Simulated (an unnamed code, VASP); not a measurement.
# B5W: VASP beside the unnamed code

The input INCAR:

```
PREC = Accurate
ENCUT = 600
EDIFF = 1E-6
ISMEAR = 0
SIGMA = 0.1
LREAL = False
LASPH = True
NELM = 100
ALGO = Normal
ISIF = 3
LWAVE = False
LCHARG = False
GGA = PE
IBRION = 2
NSW = 90
EDIFFG = -0.04
```

Contents of KPOINTS:

```
regular mesh
0
Gamma
  6 6 4
```

POSCAR

```
B5W
1.0
    2.9573078037      0.0000000000      0.0000000000
    0.0000000000      2.9573078037      0.0000000000
    0.0000000000      0.0000000000      6.0207246962
B W
5 1
Direct
    0.5000000000      0.5000000000      0.7005704016
    0.5000000000      0.5000000000      0.2994295984
    0.5000000000      0.0000000000      0.5000000000
    0.0000000000      0.5000000000      0.5000000000
    0.5000000000      0.5000000000      0.0000000000
    0.0000000000      0.0000000000      0.0000000000
```

Input for the unnamed code:

```yaml
crystal:
  lattice:
    - [2.9573078037, 0.0, 0.0]
    - [0.0, 2.9573078037, 0.0]
    - [0.0, 0.0, 6.0207246962]
  atoms:
    - { symbol: B, position: [0.5, 0.5, 0.7005704016] }
    - { symbol: B, position: [0.5, 0.5, 0.2994295984] }
    - { symbol: B, position: [0.5, 0.0, 0.5] }
    - { symbol: B, position: [0.0, 0.5, 0.5] }
    - { symbol: B, position: [0.5, 0.5, 0.0] }
    - { symbol: W, position: [0.0, 0.0, 0.0] }
basis:
  ecutwfc: 420
kpoints:
  mp_grid: { grid: [6, 6, 4] }
hamiltonian:
  xc: pbe
scf:
  occupations: { method: gaussian, width: 0.1 }
  lower_state_search: "off"
output:
  forces: true
  stress: true
  eigenvalues: true
relax:
  adjacent_minimum: "off"
  f_tol: 0.04
  max_steps: 70
  cell: { stress_tol: 0.4 }
```

Alike in both runs: task relaxation of cell and atoms; functional PBE; k mesh 6 × 6 × 4; occupations gaussian, width 0.1 eV; no spin polarisation.

|  | VASP | unnamed code |
| --- | --- | --- |
| version | VASP 6.6.1 | unnamed code |
| potentials or method | VASP PAW PBE potentials, release 64 (B, W_sv), cutoff 600 eV | scalar-relativistic, plane waves, PAW |
| valence electrons in the cell | 29 | 29 |

VASP gave:

| Property | Result |
| --- | --- |
| gap on the k mesh at the Fermi level, each at its own relaxed structure (eV) | none |
| relaxed volume (Å³/atom) | 8.74 |
| relaxed cell length with the largest relative difference (Å) | 2.954 |

Task: Which values does the unnamed code return?

Result: gap on the k mesh at the Fermi level, each at its own relaxed structure (eV): none; relaxed volume (Å³/atom): 8.72; relaxed cell length with the largest relative difference (Å): 2.951.

A gap of «none» marks a metal or a gap that the smearing closes.

Neither program's run includes spin-orbit coupling. Noted on VASP's run: too few bands were computed for a metal, which may touch its energy and stress.

Cost of the runs:

|  | VASP | unnamed code |
| --- | --- | --- |
| wall time | not given | 12 s |
| run on | 1 core | 1 thread |
| processor | Intel Xeon 6975P-C (Granite Rapids) | Arm Neoverse V1 |
| launch command | `mpirun -np 1 vasp_std > vasp.out` | `dft run input.yaml --threads 1 --pin off --max-ram 2560MiB --backend cpu --events-out ev --progress --plain --runs-dir out` |

Each time is that of a single run on a host shared with other jobs, which can slow it. The unnamed code's time covers its whole relaxation, of 5 steps. The unnamed code was a development build.

Follow-up:

There is a warning in the output of the VASP run above:

```
Your highest band is occupied at some k-points! Unless you are
performing a calculation for an insulator or semiconductor, without
unoccupied bands, you have included TOO FEW BANDS!! Please increase
the parameter NBANDS in file INCAR to ensure that the highest band
is unoccupied at all k-points. It is always recommended to include
a few unoccupied bands to accelerate the convergence of
molecular-dynamics runs (even for insulators or semiconductors),
since the presence of unoccupied bands improves wavefunction
prediction and helps to suppress 'band-crossings'.
```

With 18 bands the highest one wasn't always empty. A run without an empty band can't tell whether further states should be occupied, and if they should, its results are off.

The run was repeated with this line in the INCAR, all else as before:

```
NBANDS = 26
```

The warning no longer appears.

|  | first run | second run |
| --- | --- | --- |
| relaxed volume per atom (Å³) | 8.74 | 8.74 |
| relaxed length of the first cell vector (Å) | 2.954 | 2.954 |

Here the values hardly move, which could only be known by checking.

Both runs used VASP 6.6.1, the later one in a build with local bug fixes.
